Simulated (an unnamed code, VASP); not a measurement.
# TePtS in two plane-wave programs, part 3 of 3

Wanted: the spread between two codes on one cell, functional and k mesh. The cell is taken from a series of runs on this material, whose earlier steps may have relaxed, scaled, displaced or heated it; both programs get it as it stands.

VASP 6.6.1 and the unnamed code.

So far: Set-up; the unnamed code: zone-centre phonons, PBE, pair 1; VASP: zone-centre phonons, PBE, pair 1; Differences.

## 5. VASP: zone-centre phonons, PBE, pair 2

Level of this step: PBE; plane waves and PAW (Pt, S, Te) (VASP).

Second derivatives magnify differences that forces hide, and they need a tight electronic threshold.

File INCAR:

```
SYSTEM = TePtS
PREC = Accurate
ENCUT = 500
EDIFF = 1E-08
NELM = 120
ISMEAR = 0
SIGMA = 0.01
LREAL = .FALSE.
ALGO = Normal
GGA = PE
NBANDS = 17
LASPH = .TRUE.
LORBIT = 11
LWAVE = .FALSE.
LCHARG = .FALSE.
ISIF = 2
LDIPOL = .TRUE.
IDIPOL = 3
DIPOL = 0.5 0.5 0.332
LVHAR = .TRUE.
IBRION = 8
GGA_COMPAT = .FALSE.
EFERMI = MIDGAP
NELMDL = -8
KPAR = 2
```

File POSCAR:

```
TePtS
1.0
    3.8106982977      0.0000000000      0.0000000000
   -1.9053491489      3.2011566861      0.0000000000
    0.0000000000      0.0000000000     30.0000000000
Pt S Te
1 1 1
Direct
    0.0006342122      0.0012684244      0.3351569484
    0.3363978741      0.6727957481      0.3755787036
    0.6629679138      0.3259358275      0.2859310146
```

File KPOINTS:

```
Automatic mesh
0
Gamma
9 9 1
0 0 0
```

PAW data sets: Pt, S and Te (PBE family, release 64).

Run with:

```sh
$ mpirun -np 2 vasp_std
```

Numbers of over 12 decimals in the logs are rounded to 6 here.

Log:

```text
[... set-up lines as in an earlier step ...]
 entering main loop
       N       E                     dE             d eps       ncg     rms          rms(c)
DAV:   1     0.168004506881E+03    0.16800E+03   -0.65553E+03   850   0.869E+02
DAV:   2     0.417679927207E+01   -0.16383E+03   -0.15584E+03  1436   0.156E+02
DAV:   3    -0.148642686616E+02   -0.19041E+02   -0.18918E+02  1055   0.669E+01
DAV:   4    -0.152221396402E+02   -0.35787E+00   -0.35731E+00  1213   0.111E+01
[...]
DAV:  30    -0.141774198083E+02   -0.19062E-07    0.17552E-10   910   0.465E-05    0.503E-05
DAV:  31    -0.141774198557E+02   -0.47460E-07   -0.23551E-10   773   0.645E-05    0.220E-05
DAV:  32    -0.141774198599E+02   -0.41375E-08    0.26166E-10   817   0.248E-05
   1 F= -.14177420E+02 E0= -.14177420E+02  d E =0.000000E+00
 Linear response reoptimize wavefunctions to high precision
DAV:   1    -0.141774198748E+02   -0.14981E-07    0.20917E-10   740   0.232E-05
DAV:   2    -0.141774198748E+02    0.30923E-10    0.25712E-10   945   0.588E-06
 Linear response DOF=           9
 Linear response progress:
[...]
RMM:  11    -0.394000682882E-01    0.23013E-07    0.23038E-08  1554   0.558E-05    0.122E-05
RMM:  12    -0.394000807574E-01   -0.12469E-07    0.11841E-09  1584   0.228E-05    0.511E-06
RMM:  13    -0.394000879750E-01   -0.72176E-08    0.79681E-09  1561   0.166E-05    0.223E-06
 first order change of Fermi-energy  -0.41071E+00
 force on displaced ion       3 direction 2 :   0.000  -8.526  -0.100
 Linear response progress:
  Degree of freedom:   9/  9
       N       E                     dE             d eps       ncg     rms          rms(c)
RMM:   1    -0.806716047341E-01   -0.80672E-01    0.31174E-02  2346   0.121E+00
RMM:   2    -0.762994281486E-01    0.43722E-02   -0.30972E-03  1520   0.337E-01    0.243E-01
RMM:   3    -0.749151172763E-01    0.13843E-02   -0.15468E-02  1592   0.456E-01    0.263E-01
RMM:   4    -0.719901028533E-01    0.29250E-02   -0.20709E-03  1502   0.199E-01    0.923E-02
[...]
RMM:  25    -0.722488953268E-01   -0.23571E-07    0.30512E-08  1513   0.175E-05    0.405E-07
RMM:  26    -0.722489082660E-01   -0.12939E-07    0.22568E-08  1548   0.175E-05    0.256E-07
RMM:  27    -0.722489104364E-01   -0.21704E-08    0.17556E-08  1549   0.174E-05    0.193E-07
 first order change of Fermi-energy  -0.36516E+00
 force on displaced ion       3 direction 3 :   0.000  -0.110  -9.718
 Linear response finished
```

From OUTCAR (step 5):

```text
  Total        0.2774448      1.3795408     -0.1035511     -0.0000000     -0.0024652      0.0000000
  in kB        1.2146590      6.0396586     -0.4533487     -0.0000000     -0.0107928      0.0000000
  external PRESSURE =       2.2669897 kB  Pullay stress =       0.0000000 kB

 POSITION                                       TOTAL-FORCE (eV/Angst)
 -----------------------------------------------------------------------------------
     -0.00000      0.00406     10.05471        -0.000000      0.000194     -0.001636
      0.00000      2.15372     11.26736         0.000000     -0.001054     -0.030469
      1.90535      1.04337      8.57793        -0.000000      0.000860      0.032105
 -----------------------------------------------------------------------------------
    total drift:                               -0.000000      0.000167     -0.000264

[... 1 part as in an earlier step ...]

[... 1 further part left out ...]
```

## 6. The unnamed code: zone-centre phonons, PBE, pair 2

The same cell, functional and mesh now go to the unnamed code, which takes its cutoff from its data sets.

The cell is taken from a series of runs on this material, whose earlier steps may have relaxed, scaled, displaced or heated it; both programs get it as it stands.

File input.yaml:

```yaml
crystal:
  lattice:
    - [3.8106982977, 0.0, 0.0]
    - [-1.9053491489, 3.2011566861, 0.0]
    - [0.0, 0.0, 30.0]
  atoms:
    - { symbol: Pt, position: [0.0006342122, 0.0012684244, 0.3351569484] }
    - { symbol: S, position: [0.3363978741, 0.6727957481, 0.3755787036] }
    - { symbol: Te, position: [0.6629679138, 0.3259358275, 0.2859310146] }
  periodic: [true, true, false]
kpoints:
  mp_grid: { grid: [9, 9, 1] }
hamiltonian:
  xc: pbe
  pseudopotentials: { kind: paw, paw: { folder: soft_1 } }
scf:
  occupations: { method: fixed }
output:
  eigenvalues: true
phonons:
  method: dfpt
```

Run with:

```sh
$ dft run input.yaml --threads 4 --pin off --max-ram 16384MiB --backend cpu --events-out ev --progress --plain --runs-dir out
```

Log:

```text
[...]
Crystal: 3 atoms, lattice volume = 365.959 Å³
Basis set: ecut = 420 eV, 7169 PW (Γ), exchange–correlation on 54×54×432 points (8 copies of the dense FFT grid, shifted against one another)
Bands: 24, of which v1, the nominal top of the filled ones, is band 20 counted from 1 (19 counted from 0)
Symmetry: 2 space group operations
k-points: 25 of 81 (time reversal used)
[...]
k-point 2: bands = [... 16 lower, -7.8018, -6.3139, -5.9103, -5.5960, -4.3152, -3.1241, -0.6762, -0.2351]
  k-point 24: bands = [... 16 lower, -8.0186, -7.2675, -7.0092, -5.9068, -4.3806, -3.5770, -0.1205, 0.5951]
  ° read free of the cell's end (the report's vacuum.weakly_bound_levels)
[...]
ASR residual: 2.033e-4 → 0.000e0 eV/Å²; symmetrization residual: 1.797e-5 eV/Å²
  ASR residual per site (eV/Å²): 2.03e-4 6.45e-5 2.02e-5
  Γ frequencies (cm⁻¹): 0.00 0.00 0.00 166.78 167.71 177.43 244.79 256.22 291.45
[...]
[key lines of the parts left out:]
SCF converged after 17 iterations
Free energy (F): -20407.627102 eV
Fermi energy:    -5.381769 eV
```

Wall time 82 s (4 threads of Arm Neoverse V1, shared host); peak memory 1.3 GiB.

## 7. Side by side

What differs besides the data sets and the points named for the pairs above, as far as they apply: the data sets hold 40 valence electrons in the unnamed code (on its PAW soft_1 files) and 22 in VASP. Total energies have different zeros and are not compared.

The two programs side by side:

| quantity | unnamed code | VASP | difference |
| --- | --- | --- | --- |
| optical mode 1 (cm⁻¹) | 166.8 | 166.2 | +0.33 % |
| optical mode 2 (cm⁻¹) | 167.7 | 167.2 | +0.30 % |
| optical mode 3 (cm⁻¹) | 177.4 | 176.7 | +0.43 % |
| optical mode 4 (cm⁻¹) | 244.8 | 243.8 | +0.39 % |
| optical mode 5 (cm⁻¹) | 256.2 | 255.3 | +0.36 % |
| optical mode 6 (cm⁻¹) | 291.4 | 292.7 | -0.42 % |

Modes are paired by rising frequency, not by their patterns, so a pair may set unlike modes beside each other; they are those without the splitting of longitudinal modes. With vacuum in the cell, a pressure given here is an average over mostly empty space and none of the material.

## 8. VASP: zone-centre phonons, PBE, pair 3

Second derivatives magnify differences that forces hide, and they need a tight electronic threshold.

INCAR is that of step 5.

File POSCAR:

```
TePtS
1.0
    3.7344843318      0.0000000000      0.0000000000
   -1.8672421659      3.3001615320      0.0000000000
    0.0000000000      0.0000000000     30.0000000000
Pt S Te
1 1 1
Direct
    0.9995434654      0.9990869309      0.3350944909
    0.3314657349      0.6629314698      0.3752329487
    0.6689907997      0.3379815993      0.2863392270
```

KPOINTS is that of step 5.

Run with:

```sh
$ mpirun -np 2 vasp_std
```

Log:

```text
[... set-up lines as in an earlier step ...]
 entering main loop
       N       E                     dE             d eps       ncg     rms          rms(c)
DAV:   1     0.168104954352E+03    0.16810E+03   -0.65103E+03   850   0.867E+02
DAV:   2     0.487328923157E+01   -0.16323E+03   -0.15498E+03  1415   0.151E+02
DAV:   3    -0.149012186190E+02   -0.19775E+02   -0.19613E+02  1115   0.677E+01
DAV:   4    -0.152351282046E+02   -0.33391E+00   -0.33340E+00  1158   0.108E+01
[...]
DAV:  31    -0.141899686304E+02   -0.14699E-07    0.20772E-10   789   0.281E-05    0.138E-05
DAV:  32    -0.141899686414E+02   -0.11009E-07    0.25412E-10   811   0.205E-05    0.163E-05
DAV:  33    -0.141899686452E+02   -0.38278E-08    0.27176E-10   876   0.124E-05
   1 F= -.14189969E+02 E0= -.14189969E+02  d E =0.000000E+00
 Linear response reoptimize wavefunctions to high precision
DAV:   1    -0.141899686476E+02   -0.23736E-08    0.28653E-10   787   0.937E-06
DAV:   2    -0.141899686475E+02    0.82764E-10    0.28200E-10   956   0.246E-06
 Linear response DOF=           9
 Linear response progress:
[...]
RMM:  11    -0.400798472179E-01    0.16647E-07    0.69204E-09  1534   0.618E-05    0.989E-06
RMM:  12    -0.400798634902E-01   -0.16272E-07    0.10281E-08  1591   0.171E-05    0.428E-06
RMM:  13    -0.400798722970E-01   -0.88068E-08    0.49395E-09  1546   0.100E-05    0.173E-06
 first order change of Fermi-energy   0.41023E+00
 force on displaced ion       3 direction 2 :   0.000  -8.448   0.059
 Linear response progress:
  Degree of freedom:   9/  9
       N       E                     dE             d eps       ncg     rms          rms(c)
RMM:   1    -0.800261686938E-01   -0.80026E-01    0.30271E-02  2343   0.119E+00
RMM:   2    -0.757944719276E-01    0.42317E-02   -0.30027E-03  1519   0.333E-01    0.240E-01
RMM:   3    -0.742589293624E-01    0.15355E-02   -0.14832E-02  1592   0.447E-01    0.253E-01
RMM:   4    -0.715890262457E-01    0.26699E-02   -0.19299E-03  1498   0.193E-01    0.908E-02
[...]
RMM:  21    -0.718458717239E-01   -0.39862E-07   -0.20002E-09  1487   0.928E-06    0.148E-06
RMM:  22    -0.718459732735E-01   -0.10155E-06   -0.98588E-09  1503   0.110E-05    0.145E-06
RMM:  23    -0.718459823346E-01   -0.90611E-08   -0.13417E-09  1366   0.653E-06    0.115E-06
 first order change of Fermi-energy  -0.34740E+00
 force on displaced ion       3 direction 3 :   0.000   0.062  -9.729
 Linear response finished
```

From OUTCAR (step 8):

```text
  Total        0.8797585      0.1381936     -0.1019030      0.0000000      0.0016063      0.0000000
  in kB        3.8122991      0.5988408     -0.4415809      0.0000000      0.0069606      0.0000000
  external PRESSURE =       1.3231863 kB  Pullay stress =       0.0000000 kB

 POSITION                                       TOTAL-FORCE (eV/Angst)
 -----------------------------------------------------------------------------------
      1.86724      3.29715     10.05283         0.000000     -0.000248     -0.001520
      0.00000      2.18778     11.25699        -0.000000      0.000700     -0.030095
      1.86724      1.11539      8.59018         0.000000     -0.000452      0.031615
 -----------------------------------------------------------------------------------
    total drift:                               -0.000000      0.000124     -0.000380

[... 1 part as in an earlier step ...]

[... 1 further part left out ...]
```

## 9. The unnamed code: zone-centre phonons, PBE, pair 3

The same cell, functional and mesh now go to the unnamed code, which takes its cutoff from its data sets.

The cell is taken from a series of runs on this material, whose earlier steps may have relaxed, scaled, displaced or heated it; both programs get it as it stands.

input.yaml, the sections that differ from step 6:

```yaml
crystal:
  lattice:
    - [3.7344843318, 0.0, 0.0]
    - [-1.8672421659, 3.300161532, 0.0]
    - [0.0, 0.0, 30.0]
  atoms:
    - { symbol: Pt, position: [-0.0004565346, -0.0009130691, 0.3350944909] }
    - { symbol: S, position: [0.3314657349, 0.6629314698, 0.3752329487] }
    - { symbol: Te, position: [0.6689907997, 0.3379815993, 0.286339227] }
  periodic: [true, true, false]
# kpoints, hamiltonian, scf, output, phonons: as in step 6
```

Run with:

```sh
$ dft run input.yaml --threads 4 --pin off --max-ram 16384MiB --backend cpu --events-out ev --progress --plain --runs-dir out
```

Log:

```text
[...]
Crystal: 3 atoms, lattice volume = 369.732 Å³
Basis set: ecut = 420 eV, 7233 PW (Γ), exchange–correlation on 54×54×432 points (8 copies of the dense FFT grid, shifted against one another)
Bands: 24, of which v1, the nominal top of the filled ones, is band 20 counted from 1 (19 counted from 0)
Symmetry: 2 space group operations
k-points: 25 of 81 (time reversal used)
[...]
k-point 2: bands = [... 16 lower, -7.8755, -6.3747, -5.7911, -5.6734, -4.3716, -3.0620, -0.7204, -0.1694]
  k-point 24: bands = [... 16 lower, -7.8912, -7.3198, -7.0530, -5.8702, -4.4154, -3.4778, -0.2661, 0.5753]
  ° read free of the cell's end (the report's vacuum.weakly_bound_levels)
[...]
ASR residual: 4.148e-5 → 0.000e0 eV/Å²; symmetrization residual: 1.534e-5 eV/Å²
  ASR residual per site (eV/Å²): 9.40e-6 4.15e-5 2.19e-5
  Γ frequencies (cm⁻¹): 0.00 0.00 0.00 167.13 167.72 177.71 243.63 251.36 289.45
[...]
[key lines of the parts left out:]
SCF converged after 17 iterations
Free energy (F): -20407.640048 eV
Fermi energy:    -5.463433 eV
```

Elapsed: 84 s, on 4 threads of Arm Neoverse V1, shared host; peak memory 1.3 GiB.

## 10. Differences

What differs besides the data sets and the points named for the pairs above, as far as they apply: the data sets hold 40 valence electrons in the unnamed code (on its PAW soft_1 files) and 22 in VASP. Total energies have different zeros and are not compared.

Both answers:

| quantity | unnamed code | VASP | difference |
| --- | --- | --- | --- |
| optical mode 1 (cm⁻¹) | 167.1 | 166.6 | +0.32 % |
| optical mode 2 (cm⁻¹) | 167.7 | 167.2 | +0.33 % |
| optical mode 3 (cm⁻¹) | 177.7 | 177.0 | +0.43 % |
| optical mode 4 (cm⁻¹) | 243.6 | 242.6 | +0.41 % |
| optical mode 5 (cm⁻¹) | 251.4 | 250.2 | +0.45 % |
| optical mode 6 (cm⁻¹) | 289.4 | 290.7 | -0.42 % |

Modes are paired by rising frequency, not by their patterns, so a pair may set unlike modes beside each other; they are those without the splitting of longitudinal modes. With vacuum in the cell, a pressure given here is an average over mostly empty space and none of the material.

## 11. Outcome

```
r.m.s. difference of the optical zone-centre modes, each program's sorted by frequency (zone-centre phonons, PBE, pair 1) : 0.94 cm⁻¹
r.m.s. difference of the optical zone-centre modes, each program's sorted by frequency (zone-centre phonons, PBE, pair 2) : 0.86 cm⁻¹
r.m.s. difference of the optical zone-centre modes, each program's sorted by frequency (zone-centre phonons, PBE, pair 3) : 0.90 cm⁻¹
```

What this shows: The r.m.s. difference of the optical zone-centre modes, each program's sorted by frequency is 0.94 cm⁻¹ (zone-centre phonons, PBE, pair 1). The data sets hold unlike numbers of valence electrons (40 in the unnamed code and 22 in VASP), so part of the differences comes from the potentials. How closely two codes agree says nothing of how well the functional describes the real material.

## A check: the dipole correction in a response run

Step 3, named below, is in an earlier part.

The input of VASP's phonon run in step 5 combines linear response (IBRION = 8) with the dipole correction (LDIPOL). VASP doesn't warn of that, but in this version the combination can spoil the modes that move atoms along the normal.

The rerun leaves the dipole correction out. Changes to INCAR:

```diff
-LDIPOL = .TRUE.
-IDIPOL = 3
-DIPOL = 0.5 0.5 0.332
-LVHAR = .TRUE.
-KPAR = 2
+KPAR = 8
```

KPAR shares the k points among the ranks. The runs side by side:

| run | LDIPOL |
| --- | --- |
| first run | on |
| rerun | off |
| finite displacements | on |

The modes in cm⁻¹, with imaginary ones negative and each column sorted, so that a row need not be the same vibration throughout:

| no. | first run | rerun | finite displacements | unnamed code, unchanged |
| --- | --- | --- | --- | --- |
| 1 | -4.9 | -0.1 | 0.0 | 0.0 |
| 2 | 0.0 | 0.0 | 0.0 | 0.0 |
| 3 | 0.0 | 0.0 | 0.0 | 0.0 |
| 4 | 166.2 | 166.3 | 166.3 | 166.8 |
| 5 | 167.2 | 167.2 | 167.2 | 167.7 |
| 6 | 176.7 | 177.5 | 177.3 | 177.4 |
| 7 | 243.8 | 243.9 | 243.9 | 244.8 |
| 8 | 255.3 | 255.3 | 255.3 | 256.2 |
| 9 | 292.7 | 291.0 | 291.2 | 291.4 |

Finite displacements (IBRION = 6) are an independent check, and do work with the dipole correction. Row by row, the rerun and that check differ by at most 0.3 cm⁻¹. Differences are taken before rounding. The first run was on 2 MPI ranks of Intel Xeon Platinum 8259CL at 2.50GHz (Skylake/Cascade Lake), shared host. The new runs used another build of VASP 6.6.1, on 8 MPI ranks of AMD EPYC (Zen 4) in a virtual machine, shared host.

Other runs of this study shared this setting, and were rerun too (modes are numbered from the lowest):

| run | quantity | first | rerun |
| --- | --- | --- | --- |
| PBE phonon run, first cell vector 3.696 Å (step 3) | mode 1 (cm⁻¹) | -4.9 | -0.1 |
|  | mode 9 (cm⁻¹) | 292.7 | 291.1 |
| PBE phonon run, first cell vector 3.734 Å (step 8) | mode 1 (cm⁻¹) | -4.6 | 0.0 |
|  | mode 9 (cm⁻¹) | 290.7 | 289.1 |

Row by row, the first run and the rerun differ by at most 4.9 cm⁻¹. Row by row, the rerun and the unnamed code differ by at most 1.0 cm⁻¹. The other numbers above are still those of the first settings.

[Lines on the potential files, build, host, timing and source positions are cut from VASP's logs without a mark.]

[Logs are printed without paths, hosts, clocks, repeated set-up lines and the standing remarks that a program may print on its own settings, such as how far it seeks lower states.]

[Hosts, paths, dates, database ids (printed as entryN), source tags and the programs' standing remarks are cut or masked in the printed files.]
